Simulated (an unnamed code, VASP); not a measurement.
**Zr3N4: VASP beside the unnamed code**

Wanted: the spread between two codes on one cell, functional and k mesh.

Main program and level: unnamed code; plane waves, with VASP 6.6.1 beside it; G0W0 gap at PBE.

**1. Starting point**

The structure is cubic, space group I-43d (No. 220). Conventional cell: a = 6.740 Å, b = 6.740 Å, c = 6.740 Å, α = 90.00°, β = 90.00°, γ = 90.00°. Zr has 8 N at 2.19 to 2.49 Å nearest. Nearest to N lie 6 Zr at 2.19 to 2.49 Å. Farther neighbours and most contacts between anions are not listed.

Coordinates:

```
Zr N
1.0
    -3.37000    3.37000    3.37000
     3.37000   -3.37000    3.37000
     3.37000    3.37000   -3.37000
Zr N
6 8
Direct
  0.25000 0.62500 0.37500
  0.37500 0.25000 0.62500
  0.75000 0.87500 0.12500
  0.12500 0.75000 0.87500
  0.62500 0.37500 0.25000
  0.87500 0.12500 0.75000
  0.12600 0.12600 0.12600
  0.87400 0.50000 0.00000
  0.50000 0.00000 0.37400
  0.00000 0.87400 0.50000
  0.37400 0.50000 0.00000
  0.62600 0.62600 0.62600
  0.00000 0.37400 0.50000
  0.50000 0.00000 0.87400
```

**2. VASP: G0W0 gap, PBE**

Quasiparticle shifts depend on high empty states and on the cores, so they are the hardest test of two PAW sets.

Lines of VASP's logs that name or quote its potential files are left out.

The input, INCAR:

```
SYSTEM = Zr3N4
PREC = Accurate
ENCUT = 450
ISMEAR = 0
SIGMA = 0.01
LREAL = .FALSE.
GGA = PE
NBANDS = 464
ALGO = EVGW0
NELMGW = 1
ENCUTGW = 120
NOMEGA = 48
PRECFOCK = Fast
NBANDSGW = 64
LWAVE = .FALSE.
LCHARG = .FALSE.
```

The input, POSCAR:

```
Zr3N4
1.0
   -3.3700000000      3.3700000000      3.3700000000
    3.3700000000     -3.3700000000      3.3700000000
    3.3700000000      3.3700000000     -3.3700000000
Zr N
6 8
Direct
    0.2500000000      0.6250000000      0.3750000000
    0.3750000000      0.2500000000      0.6250000000
    0.7500000000      0.8750000000      0.1250000000
    0.1250000000      0.7500000000      0.8750000000
    0.6250000000      0.3750000000      0.2500000000
    0.8750000000      0.1250000000      0.7500000000
    0.1260000000      0.1260000000      0.1260000000
    0.8740000000      0.5000000000      0.0000000000
    0.5000000000      0.0000000000      0.3740000000
    0.0000000000      0.8740000000      0.5000000000
    0.3740000000      0.5000000000      0.0000000000
    0.6260000000      0.6260000000      0.6260000000
    0.0000000000      0.3740000000      0.5000000000
    0.5000000000      0.0000000000      0.8740000000
```

The input, KPOINTS:

```
Automatic mesh
0
Gamma
4 4 4
0 0 0
```

The projector-augmented-wave data sets are Zr_sv_GW and N_GW (PBE family, release 64).

The run is started by

```
$ mpirun -np 16 vasp_std
```

Numbers of over 12 decimals in the logs are rounded to 6 here.

Output:

```text
[banner, memory and clock lines left out]
running   16 mpi-ranks, on    1 nodes
 distrk:  each k-point on   16 cores,    1 groups
 distr:  one band on    1 cores,   16 groups

 POSCAR found type information on POSCAR ZrN
 POSCAR found :  2 types and      14 ions
|                                                                             |
|           W    W    AA    RRRRR   N    N  II  N    N   GGGG   !!!           |
|           W    W   A  A   R    R  NN   N  II  NN   N  G    G  !!!           |
|           W    W  A    A  R    R  N N  N  II  N N  N  G       !!!           |
|           W WW W  AAAAAA  RRRRR   N  N N  II  N  N N  G  GGG   !            |
|           WW  WW  A    A  R   R   N   NN  II  N   NN  G    G                |
|           W    W  A    A  R    R  N    N  II  N    N   GGGG   !!!           |
|                                                                             |
|     For optimal performance we recommend to set                             |
|       NCORE = 2 up to number-of-cores-per-socket                            |
|     NCORE specifies how many cores store one orbital (NPAR=cpu/NCORE).      |
|     This setting can greatly improve the performance of VASP for DFT.       |
|     The default, NCORE=1 might be grossly inefficient on modern             |
|     multi-core architectures or massively parallel machines. Do your [...]  |
|     Unfortunately you need to use the default for GW and RPA                |
|     calculations (for HF NCORE is supported but not extensively tested      |
|     yet).                                                                   |
|                                                                             |

|                                                                             |
|           W    W    AA    RRRRR   N    N  II  N    N   GGGG   !!!           |
|           W    W   A  A   R    R  NN   N  II  NN   N  G    G  !!!           |
|           W    W  A    A  R    R  N N  N  II  N N  N  G       !!!           |
|           W WW W  AAAAAA  RRRRR   N  N N  II  N  N N  G  GGG   !            |
|           WW  WW  A    A  R   R   N   NN  II  N   NN  G    G                |
|           W    W  A    A  R    R  N    N  II  N    N   GGGG   !!!           |
|                                                                             |
|     The default for ENCUTGWSOFT is different in this version of VASP.       |
|     please manually set ENCUTGWSOFT =120 in the INCAR file.                 |
|                                                                             |

 LDA part: xc-table for (Slater+PW92), standard interpolation
 found WAVECAR, reading the header
 POSCAR, INCAR and KPOINTS ok, starting setup
 FFT: planning ... GRIDC
 FFT: planning ... GRID_SOFT
 FFT: planning ... GRID
 reading WAVECAR
 the WAVECAR file was read successfully
 initial charge from wavefunction

 The Fermi energy was updated, please check that it is located mid-gap
 values below the HOMO (VB) or above the LUMO (CB) will cause erroneous energies
 E-fermi :  10.7706

 calculate exact exchange contribution
 the WAVEDER file was read successfully
|                                                                             |
|           W    W    AA    RRRRR   N    N  II  N    N   GGGG   !!!           |
|           W    W   A  A   R    R  NN   N  II  NN   N  G    G  !!!           |
|           W    W  A    A  R    R  N N  N  II  N N  N  G       !!!           |
|           W WW W  AAAAAA  RRRRR   N  N N  II  N  N N  G  GGG   !            |
|           WW  WW  A    A  R   R   N   NN  II  N   NN  G    G                |
|           W    W  A    A  R    R  N    N  II  N    N   GGGG   !!!           |
|                                                                             |
|     Automatic setting of frequency mesh for GW failed. Frequency mesh       |
|     properly not suitable for determining QP energies. Consider             |
|     increasing number of kpoints.                                           |
|                                                                             |

energies w=
    0.000    0.000    0.734    0.000    1.465    0.000    2.190    0.000
    2.907    0.000    3.613    0.000    4.307    0.000    4.988    0.000
    5.657    0.000    6.314    0.000    6.958    0.000    7.592    0.000
    8.217    0.000    8.835    0.000    9.447    0.000   10.057    0.000
   10.666    0.000   11.277    0.000   11.893    0.000   12.517    0.000
   13.152    0.000   13.801    0.000   14.469    0.000   15.161    0.000
   15.881    0.000   16.635    0.000   17.431    0.000   18.277    0.000
   19.180    0.000   20.156    0.000   21.215    0.000   22.377    0.000
   23.663    0.000   25.103    0.000   26.730    0.000   28.594    0.000
   30.756    0.000   33.306    0.000   36.365    0.000   40.111    0.000
   44.810    0.000   50.887    0.000   59.048    0.000   70.577    0.000
   88.062    0.000  117.636    0.000  178.161    0.000  370.114    0.000
 responsefunction array rank=     480
 LDA part: xc-table for (Slater+PW92), standard interpolation

 allocating   3 responsefunctions rank=   480
 shmem allocating  48 responsefunctions rank=   480
 response function shared by NCSHMEM nodes    1
 Doing            3  frequencies on each core in blocks of           48
NQ=   1    0.0000    0.0000    0.0000,
|.........|.........|.........|.........|.........|.........|.........|.........
 performed       3399000 updates of chi_q(r,r)
 total number of BLAS operations       5729.98 Gflops
NQ=   2    0.2500    0.0000    0.0000,
|.........|.........|.........|.........|.........|.........|.........|.........
 performed       9055000 updates of chi_q(r,r)
 total number of BLAS operations      15180.95 Gflops
NQ=   3    0.5000    0.0000    0.0000,
|.........|.........|.........|.........|.........|.........|.........|.........
 performed      13701000 updates of chi_q(r,r)
 total number of BLAS operations      22509.53 Gflops
NQ=   4    0.2500    0.2500    0.0000,
|.........|.........|.........|.........|.........|.........|.........|.........
 performed      20426000 updates of chi_q(r,r)
 total number of BLAS operations      33894.68 Gflops
NQ=   5    0.2500    0.2500    0.2500,
|.........|.........|.........|.........|.........|.........|.........|.........
 performed      23944000 updates of chi_q(r,r)
 total number of BLAS operations      39747.61 Gflops
NQ=   6   -0.2500    0.2500    0.2500,
|.........|.........|.........|.........|.........|.........|.........|.........
 performed      28650000 updates of chi_q(r,r)
 total number of BLAS operations      47103.15 Gflops
NQ=   7    0.5000    0.5000    0.2500,
|.........|.........|.........|.........|.........|.........|.........|.........
 performed      34662000 updates of chi_q(r,r)
 total number of BLAS operations      56930.87 Gflops
NQ=   8    0.5000    0.5000    0.5000,
|.........|.........|.........|.........|.........|.........|.........|.........
 performed      38061000 updates of chi_q(r,r)
 total number of BLAS operations      62836.96 Gflops
 resolving degeneracies of screened two electron integrals

 calculate QP shifts <psi_nk| G(iteration)W_0 |psi_nk>: iteration 1
 entering main loop
```

From OUTCAR (step 2):

```text
ion  position               nearest neighbor table
   1  0.250  0.625  0.375-   8 2.19  13 2.19  12 2.19   9 2.19
   2  0.375  0.250  0.625-   9 2.19  10 2.19  11 2.19  12 2.19
   3  0.750  0.875  0.125-   7 2.19  10 2.19  11 2.19  14 2.19
   4  0.125  0.750  0.875-   8 2.19  13 2.19   7 2.19  14 2.19
   5  0.625  0.375  0.250-  13 2.19  14 2.19  11 2.19  12 2.19
   6  0.875  0.125  0.750-   8 2.19   9 2.19   7 2.19  10 2.19
   7  0.126  0.126  0.126-   3 2.19   4 2.19   6 2.19
   8  0.874  0.500  0.000-   1 2.19   4 2.19   6 2.19
   9  0.500  0.000  0.374-   2 2.19   6 2.19   1 2.19
  10  0.000  0.874  0.500-   2 2.19   3 2.19   6 2.19
  11  0.374  0.500  0.000-   2 2.19   3 2.19   5 2.19
  12  0.626  0.626  0.626-   2 2.19   1 2.19   5 2.19
  13  0.000  0.374  0.500-   1 2.19   4 2.19   5 2.19
  14  0.500  0.000  0.874-   3 2.19   5 2.19   4 2.19

  LATTYP: Found a body centered cubic cell.
 ALAT       =     6.7400000000

 Subroutine GETGRP returns: Found 24 space group operations
 (whereof  3 operations were pure point group operations)

The static configuration has the point symmetry C_3 .
 The point group associated with its full space group is T_d .

 Found      8 irreducible k-points:

   k-points           NKPTS =      8   k-points in BZ     NKDIM =     64   number of bands    NBANDS=    464

   dimension x,y,z NGX =    40 NGY =   40 NGZ =   40
   dimension x,y,z NGXF=    80 NGYF=   80 NGZF=   80

   ENCUT  =  450.0 eV  33.07 Ry    5.75 a.u.  10.10 10.10 10.10*2*pi/ulx,y,z

   NELECT =     112.0000    total number of electrons

  energy-cutoff  :      450.00
  volume of cell :      153.09
      direct lattice vectors                 reciprocal lattice vectors
    -3.370000000  3.370000000  3.370000000     0.000000000  0.148367953  0.148367953
     3.370000000 -3.370000000  3.370000000     0.148367953  0.000000000  0.148367953
     3.370000000  3.370000000 -3.370000000     0.148367953  0.148367953  0.000000000

 k-points in reciprocal lattice and weights: Automatic mesh
   0.00000000  0.00000000  0.00000000       0.016
   0.25000000  0.00000000  0.00000000       0.188
   0.50000000  0.00000000  0.00000000       0.094
   0.25000000  0.25000000  0.00000000       0.375
   0.25000000  0.25000000  0.25000000       0.031
  -0.25000000  0.25000000  0.25000000       0.094
   0.50000000  0.50000000  0.25000000       0.188
   0.50000000  0.50000000  0.50000000       0.016

 E-fermi :  10.7706

 QP shifts <psi_nk| G(iteration)W_0 |psi_nk>: iteration 1
 for sc-GW calculations column KS-energies equals QP-energies in previous step
 and V_xc(KS)=  KS-energies - (<T + V_ion + V_H > + <T+V_H+V_ion>^1  + <V_x>^1)
 k-point   1 :       0.0000    0.0000    0.0000
  band No.  KS-energies  QP-energies   sigma(KS)   V_xc(KS)     V^pw_x(r,r')   Z            occupation Imag(sigma)
    ...
     53       9.1809       9.1175     -16.7578     -16.6737     -19.7188       0.7534       2.0000       0.2238
     54      10.4279      10.5024     -17.3535     -17.4516     -20.0341       0.7594       2.0000       0.1886
     55      10.4279      10.5024     -17.3535     -17.4516     -20.0341       0.7594       2.0000       0.1886
     56      10.4279      10.5024     -17.3535     -17.4516     -20.0341       0.7594       2.0000       0.1886
     57      11.1134      11.6750     -13.4855     -14.1906      -9.2934       0.7965       0.0000      -0.1689
     58      11.1134      11.6750     -13.4855     -14.1906      -9.2934       0.7965       0.0000      -0.1689
     59      11.9272      12.5590     -13.7932     -14.5902      -9.3869       0.7927       0.0000      -0.1868
     60      11.9272      12.5590     -13.7932     -14.5902      -9.3869       0.7927       0.0000      -0.1868
    ...

 k-point   2 :       0.2500    0.0000    0.0000
  band No.  KS-energies  QP-energies   sigma(KS)   V_xc(KS)     V^pw_x(r,r')   Z            occupation Imag(sigma)
    ...
     53       9.1434       9.0834     -16.5832     -16.5038     -19.4012       0.7556       2.0000       0.2191
     54       9.5337       9.5086     -16.8930     -16.8597     -19.7965       0.7552       2.0000       0.2159
     55       9.9052       9.9321     -17.0386     -17.0741     -19.7723       0.7577       2.0000       0.1994
     56      10.1252      10.1722     -17.0671     -17.1289     -19.6696       0.7591       2.0000       0.1900
     57      11.8328      12.4485     -14.0692     -14.8502      -9.9400       0.7884       0.0000      -0.1749
     58      11.9422      12.5745     -14.0098     -14.8112      -9.7357       0.7890       0.0000      -0.1830
     59      12.4550      13.1227     -14.1622     -15.0126      -9.7337       0.7851       0.0000      -0.1976
     60      12.4701      13.1459     -14.0924     -14.9510      -9.5862       0.7871       0.0000      -0.1991
    ...

 k-point   3 :       0.5000    0.0000    0.0000
  band No.  KS-energies  QP-energies   sigma(KS)   V_xc(KS)     V^pw_x(r,r')   Z            occupation Imag(sigma)
    ...
     53       8.8992       8.8482     -16.5908     -16.5231     -19.4896       0.7539       2.0000       0.2286
     54       8.8992       8.8482     -16.5908     -16.5231     -19.4896       0.7539       2.0000       0.2286
     55       9.5205       9.5060     -16.6450     -16.6259     -19.2477       0.7585       2.0000       0.2013
     56       9.5205       9.5060     -16.6450     -16.6259     -19.2477       0.7585       2.0000       0.2013
     57      12.6835      13.3941     -14.3933     -15.3015      -9.9027       0.7825       0.0000      -0.2042
     58      12.6835      13.3941     -14.3933     -15.3015      -9.9027       0.7825       0.0000      -0.2042
     59      12.7671      13.4511     -14.6833     -15.5631     -10.5404       0.7774       0.0000      -0.1921
     60      12.7671      13.4511     -14.6833     -15.5631     -10.5404       0.7774       0.0000      -0.1921
    ...

 k-point   4 :       0.2500    0.2500    0.0000
  band No.  KS-energies  QP-energies   sigma(KS)   V_xc(KS)     V^pw_x(r,r')   Z            occupation Imag(sigma)
    ...
     53       8.9240       8.8619     -16.4684     -16.3861     -19.2781       0.7555       2.0000       0.2250
     54       8.9429       8.8854     -16.5696     -16.4934     -19.4543       0.7542       2.0000       0.2288
     55       9.4838       9.4678     -16.7576     -16.7364     -19.5065       0.7568       2.0000       0.2085
     56       9.6611       9.6574     -16.9028     -16.8978     -19.6740       0.7572       2.0000       0.2060
     57      12.4146      13.0799     -14.1406     -14.9885      -9.7121       0.7846       0.0000      -0.1974
     58      12.6891      13.3819     -14.3889     -15.2756      -9.9873       0.7814       0.0000      -0.2009
     59      12.7816      13.4936     -14.3674     -15.2798      -9.7911       0.7803       0.0000      -0.2107
     60      12.8955      13.6099     -14.5895     -15.5091     -10.1770       0.7768       0.0000      -0.2067
    ...

[... 4 further parts left out ...]
```

**Rerun on a finer frequency grid**

The log of VASP's run of step 2 holds a warning that should have been acted on:

```text
 -----------------------------------------------------------------------------
|                                                                             |
|           W    W    AA    RRRRR   N    N  II  N    N   GGGG   !!!           |
|           W    W   A  A   R    R  NN   N  II  NN   N  G    G  !!!           |
|           W    W  A    A  R    R  N N  N  II  N N  N  G       !!!           |
|           W WW W  AAAAAA  RRRRR   N  N N  II  N  N N  G  GGG   !            |
|           WW  WW  A    A  R   R   N   NN  II  N   NN  G    G                |
|           W    W  A    A  R    R  N    N  II  N    N   GGGG   !!!           |
|                                                                             |
|     Automatic setting of frequency mesh for GW failed. Frequency mesh       |
|     properly not suitable for determining QP energies. Consider             |
|     increasing number of kpoints.                                           |
|                                                                             |
 -----------------------------------------------------------------------------
```

With NOMEGA = 48 and the range left to VASP, the grid reaches 370 eV, and near 10 eV its points lie 0.61 eV apart. Its first step, 0.73 eV, is too large beside a starting gap of 0.69 eV. The warning suggests more k points, but the grid itself can be refined on the same mesh. Unless CSHIFT is set, fewer frequencies also mean a wider broadening of the response, and a wide broadening shifts the quasiparticle levels.

The cure is more frequencies, with the end of the grid's dense part (OMEGAMAX) set by hand. CSHIFT is fixed as well, or the broadening would change with every grid. After a fresh ground state and empty bands, the GW step runs with these changes:

```diff
-NOMEGA = 48
+NOMEGA = 384
+MAXMEM = 1400
+OMEGAMAX = 30
+CSHIFT = 0.2
```

MAXMEM only caps each rank's memory. Started by `mpirun -np 29 vasp_std`, it gives these band edges in OUTCAR:

```text
 k-point   1 :       0.0000    0.0000    0.0000
  band No.  KS-energies  QP-energies   sigma(KS)   V_xc(KS)     V^pw_x(r,r')   Z            occupation Imag(sigma)
    ...
     56      10.4279      10.5387     -17.3052     -17.4516     -20.0341       0.7568       2.0000       0.0332
     57      11.1134      11.6333     -13.5365     -14.1906      -9.2934       0.7948       0.0000      -0.0330
```

The series that tests it:

| run | NOMEGA | OMEGAMAX (eV) | CSHIFT (eV) | spacing near 10 eV (eV) | grid warning | gap (eV) |
| --- | --- | --- | --- | --- | --- | --- |
| first run | 48 | default | default | 0.61 | yes | 1.173 |
| the same again | 48 | default | default | 0.61 | yes | 1.173 |
| test | 192 | 30 | 0.4 | 0.28 | no | 1.110 |
| test | 192 | 30 | 0.2 | 0.28 | no | 1.094 |
| rerun | 384 | 30 | 0.2 | 0.15 | no | 1.095 |

Doubling the grid from 192 to 384 points moves the gap by 1 meV, and the warning is gone. Halving the broadening from 0.4 to 0.2 eV moves it by 16 meV. So the frequency integration is now good to about 0.02 eV. The first run was on 16 MPI ranks of Intel Xeon 6975P-C (Granite Rapids), shared host. The new runs used another build of VASP 6.6.1, on 29 MPI ranks of AMD EPYC (Zen 4) in a virtual machine, shared host.

The quasiparticle gap on this mesh is 1.09 eV, not 1.17 eV: the first grid put it 0.08 eV (7 %) too high. Any other number that rests on VASP's first quasiparticle levels is still that of the coarse grid. The reruns keep the bands, response cutoff and k mesh of the first, so they say nothing about convergence in those.

(Continued in part 2 of 2.)

[Lines on the potential files, build, host, timing and source positions are cut from VASP's logs without a mark.]

[Logs are printed without paths, hosts, clocks, repeated set-up lines and the standing remarks that a program may print on its own settings, such as how far it seeks lower states.]

[Hosts, paths, dates, database ids (printed as entryN), source tags and the programs' standing remarks are cut or masked in the printed files.]
